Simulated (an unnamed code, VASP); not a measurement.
# HfC: VASP beside the unnamed code, part 3 of 3

One calculation is typed for both programs; each brings its own data sets. How far apart do they land? The cell is taken from a series of runs on this material, whose earlier steps may have relaxed, scaled, displaced or heated it; both programs get it as it stands.

VASP 6.6.1 and the unnamed code.

So far: The structure; VASP: elastic constants, LDA, pair 1; the unnamed code: elastic constants, LDA, pair 1; Side by side; the unnamed code: elastic constants, LDA, pair 2; VASP: elastic constants, LDA, pair 2.

**8. The unnamed code: elastic constants, LDA, pair 3**

Level of this step: the unnamed code beside VASP: Kohn-Sham DFT, plane waves, LDA (unnamed code).

Elastic constants are differences of stresses under small strains, so they test the stress and the mesh. The cell compared in this pair holds 25.14 Å³, against 24.55 Å³ for the pair before.

The cell is taken from a series of runs on this material, whose earlier steps may have relaxed, scaled, displaced or heated it; both programs get it as it stands.

input.yaml

```yaml
crystal:
  lattice:
    - [0.0, 2.325, 2.325]
    - [2.325, 0.0, 2.325]
    - [2.325, 2.325, 0.0]
  atoms:
    - { symbol: Hf, position: [0.5, 0.5, 0.5] }
    - { symbol: C, position: [0.0, 0.0, 0.0] }
kpoints:
  mp_grid: { grid: [14, 14, 14] }
hamiltonian:
  xc: lda
scf:
  occupations: { method: gaussian, width: 0.1 }
output:
  forces: true
  stress: true
  eigenvalues: true
elastic:
  mode: relaxed_ion
  stencil: two_point
```

The run is started by

```bash
dft run input.yaml --threads 4 --pin off --max-ram 8192MiB --backend cpu --events-out ev --progress --plain --runs-dir out
```

Numbers of over 12 decimals in the logs are rounded to 6 here.

The program printed:

```text
[...]
Crystal: 2 atoms, lattice volume = 25.136 Å³
Basis set: ecut = 420 eV, 531 PW (Γ)
Bands: 19, of which v1, the nominal top of the filled ones, is band 15 counted from 1 (14 counted from 0)
Symmetry: 48 space group operations
[...]
k-points: 104 of 2744
[...]
2.000e-3      12.8216      -15721.8265249       7  101681    531   relax 0 steps, max|allowed force component| 3.25e-30 eV/Å
[...]
δ    σ_23 (GPa)             F (eV)   n_scf  n_hpsi   n_pw
    -2.000e-3      -0.3409      -15721.8303516       8  169965    531   relax 0 steps, max|allowed force component| 1.02e-28 eV/Å
     2.000e-3       0.3409      -15721.8303516       6  140113    531   relax 0 steps, max|allowed force component| 1.49e-28 eV/Å
[key lines of the parts left out:]
SCF converged after 11 iterations
Free energy (F): -15721.830399 eV
Fermi energy:    19.757954 eV
P = ⅓ Tr σ = -11.9217 GPa (-119.217 kbar)
```

Run time: 12 s. Hardware: 4 threads of Arm Neoverse V2, shared host; peak memory 0.48 GiB.

**9. VASP: elastic constants, LDA, pair 3**

The same cell, functional (in two slightly different forms), mesh and smearing now go to VASP, with its own data sets.

INCAR

```
SYSTEM = HfC
PREC = Accurate
ENCUT = 600
EDIFF = 1E-08
NELM = 120
ISMEAR = 0
SIGMA = 0.1
LREAL = .FALSE.
ALGO = Normal
GGA = CA
NBANDS = 13
LASPH = .TRUE.
LORBIT = 11
LWAVE = .FALSE.
LCHARG = .FALSE.
ISIF = 3
IBRION = 6
NFREE = 2
POTIM = 0.015
NSW = 1
GGA_COMPAT = .FALSE.
KPAR = 2
```

POSCAR

```
HfC
1.0
    0.0000000000      2.3250000000      2.3250000000
    2.3250000000      0.0000000000      2.3250000000
    2.3250000000      2.3250000000      0.0000000000
Hf C
1 1
Direct
    0.5000000000      0.5000000000      0.5000000000
    0.0000000000      0.0000000000      0.0000000000
```

KPOINTS

```
Automatic mesh
0
Gamma
14 14 14
0 0 0
```

Potentials, in the order of the species: Hf_pv and C (LDA family, release 64).

The run is started by

```bash
mpirun -np 2 vasp_std
```

The program printed:

```text
[... set-up lines as in an earlier step ...]
 entering main loop
       N       E                     dE             d eps       ncg     rms          rms(c)
DAV:   1     0.243649355891E+02    0.24365E+02   -0.86064E+03  2712   0.119E+03
DAV:   2    -0.242145432428E+02   -0.48579E+02   -0.45448E+02  3417   0.221E+02
DAV:   3    -0.260240919309E+02   -0.18095E+01   -0.17992E+01  3369   0.303E+01
DAV:   4    -0.260350110932E+02   -0.10919E-01   -0.10918E-01  2982   0.283E+00
[...]
DAV:  12    -0.228526545280E+02    0.24273E-06   -0.20795E-06  3379   0.121E-02    0.340E-02
DAV:  13    -0.228526541713E+02    0.35664E-06   -0.87996E-07  3184   0.507E-03    0.240E-03
DAV:  14    -0.228526541760E+02   -0.47248E-08   -0.36319E-08  3139   0.152E-03
   1 F= -.22852654E+02 E0= -.22851837E+02  d E =-.163384E-02
[... from here on, the cycles between the ionic steps are left out ...]
   2 F= -.22817315E+02 E0= -.22816480E+02  d E =-.166993E-02
   3 F= -.22871500E+02 E0= -.22870749E+02  d E =-.150302E-02
   9 F= -.22849653E+02 E0= -.22848825E+02  d E =-.165607E-02
  10 F= -.22849653E+02 E0= -.22848825E+02  d E =-.165608E-02
  11 F= -.22849653E+02 E0= -.22848825E+02  d E =-.165608E-02
  12 F= -.22849653E+02 E0= -.22848825E+02  d E =-.165608E-02
  13 F= -.22849653E+02 E0= -.22848825E+02  d E =-.165608E-02
  14 F= -.22851844E+02 E0= -.22851029E+02  d E =-.163070E-02
  15 F= -.22851844E+02 E0= -.22851029E+02  d E =-.163070E-02
  16 F= -.22851845E+02 E0= -.22851030E+02  d E =-.163070E-02
  17 F= -.22851845E+02 E0= -.22851030E+02  d E =-.163070E-02
 Finite differences progress:
  Degree of freedom:   8/  8
  Displacement:        2/  2
  Total:              16/ 16
```

From OUTCAR (step 9):

```text
  Total       -1.8282913     -1.8386378     -1.8386378     -0.0000000     -0.0000000      0.0000000
  in kB     -116.5351930   -117.1946796   -117.1946796     -0.0000000     -0.0000000      0.0000000
  external PRESSURE =    -116.9748507 kB  Pullay stress =       0.0000000 kB

 POSITION                                       TOTAL-FORCE (eV/Angst)
 -----------------------------------------------------------------------------------
      2.32500      2.32500      2.32500        -0.107825      0.000000      0.000000
     -0.01500      0.00000      0.00000         0.107825      0.000000      0.000000
 -----------------------------------------------------------------------------------
    total drift:                               -0.000020      0.000000      0.000000

  FREE ENERGIE OF THE ION-ELECTRON SYSTEM (eV)
  ---------------------------------------------------
  free  energy   TOTEN  =       -22.8518449909 eV

  energy  without entropy=      -22.8502142899  energy(sigma->0) =      -22.85102964

[... 1 part as in an earlier step ...]

[... 2 further parts left out ...]
[key lines of the parts left out:]
E-fermi :   5.8194
```

Levels, forces or a CONTCAR printed for this step are those of its last displaced cell, not of the structure at rest.

**10. Differences**

What differs besides the data sets and the points named for the pairs above, as far as they apply: the data sets hold 30 valence electrons in the unnamed code (on its default PAW (the set named soft_2) files) and 14 in VASP. Total energies have different zeros and are not compared.

The two programs side by side:

| quantity | unnamed code | VASP | difference |
| --- | --- | --- | --- |
| C11 (GPa) | 455.2 | 479.3 | -5.03 % |
| C22 (GPa) | 455.2 | 479.3 | -5.03 % |
| C33 (GPa) | 455.2 | 479.3 | -5.03 % |
| C12 (GPa) | 92.0 | 105.9 | -13.14 % |
| C13 (GPa) | 92.0 | 105.9 | -13.14 % |
| C23 (GPa) | 92.0 | 105.9 | -13.14 % |
| C44 (GPa) | 170.5 | 170.1 | +0.24 % |
| C55 (GPa) | 170.5 | 170.1 | +0.24 % |
| C66 (GPa) | 170.5 | 170.1 | +0.24 % |

**11. What came out**

* difference in C12 (elastic constants, LDA, pair 1): -9.5 %
* difference in C12 (elastic constants, LDA, pair 2): -2.6 %
* difference in C12 (elastic constants, LDA, pair 3): -13 %

In words: The difference in C12 is -13 % (elastic constants, LDA, pair 3), beyond the 5 % picked in this series as the mark of a large difference. The data sets hold unlike numbers of valence electrons (30 in the unnamed code and 14 in VASP), so part of the differences may come from the potentials. What causes the difference of the elastic constants, LDA, pair 1 pair stays open here; the unnamed code's own log doubts the convergence of this run. What causes the difference of the elastic constants, LDA, pair 3 pair stays open here. How closely two codes agree says nothing of how well the functional describes the real material.

**Correction: elastic constants of a cell under stress**

The cell of VASP's elastic run in step 9 isn't at equilibrium: it stands at a pressure of -11.7 GPa. IBRION = 6 differentiates the stress times the volume, which gives the slope of stress against strain only at zero stress. Otherwise the constants that change the volume, C11 to C33, come out too low in a compressed cell and too high in a stretched one, each by about the size of the stress along its axis, and VASP doesn't warn of it.

The slopes can be measured directly. The cell is stretched and compressed by 1 % along x, y and z, the atoms are relaxed in each of the six cells, and the stresses are differenced. Six more cells at 0.5 % test the step. Changes to INCAR:

```diff
-ISIF = 3
+ISIF = 2
-IBRION = 6
+IBRION = 2
-NFREE = 2
-POTIM = 0.015
-NSW = 1
+NSW = 40
-KPAR = 2
+KPAR = 4
+EDIFFG = -0.002
```

KPAR shares the k points among the ranks. The first run was on 2 MPI ranks of Intel Xeon Platinum 8488C (Sapphire Rapids), shared host. The new runs used another build of VASP 6.6.1, on 4 MPI ranks of AMD EPYC (Zen 4) in a virtual machine, shared host. In GPa, with Cij and Cji averaged:

| constant | first run | from ±1 % | from ±0.5 % | unnamed code |
| --- | --- | --- | --- | --- |
| C11 | 479.3 | 467.8 | 467.3 | 455.2 |
| C12 | 105.9 | 94.6 | 94.6 | 92.0 |
| mean of the nine (Voigt bulk modulus) | 230.4 | 219.0 | 218.8 | 213.1 |

Halving the strain moves no constant by more than 0.6 GPa. On average the direct constants lie 11.4 GPa below the first ones, close to the 11.7 GPa expected from the pressure. The unnamed code's mean less VASP's goes from -17.3 to -5.9 GPa. The shear constants weren't repeated. Relaxing the cell to zero stress before an elastic run avoids the question.

[Lines on the potential files, build, host, timing and source positions are cut from VASP's logs without a mark.]

[Logs are printed without paths, hosts, clocks, repeated set-up lines and the standing remarks that a program may print on its own settings, such as how far it seeks lower states.]

[Hosts, paths, dates, database ids (printed as entryN), source tags and the programs' standing remarks are cut or masked in the printed files.]

[VASP runs that did not converge can be left out without a line of their own.]
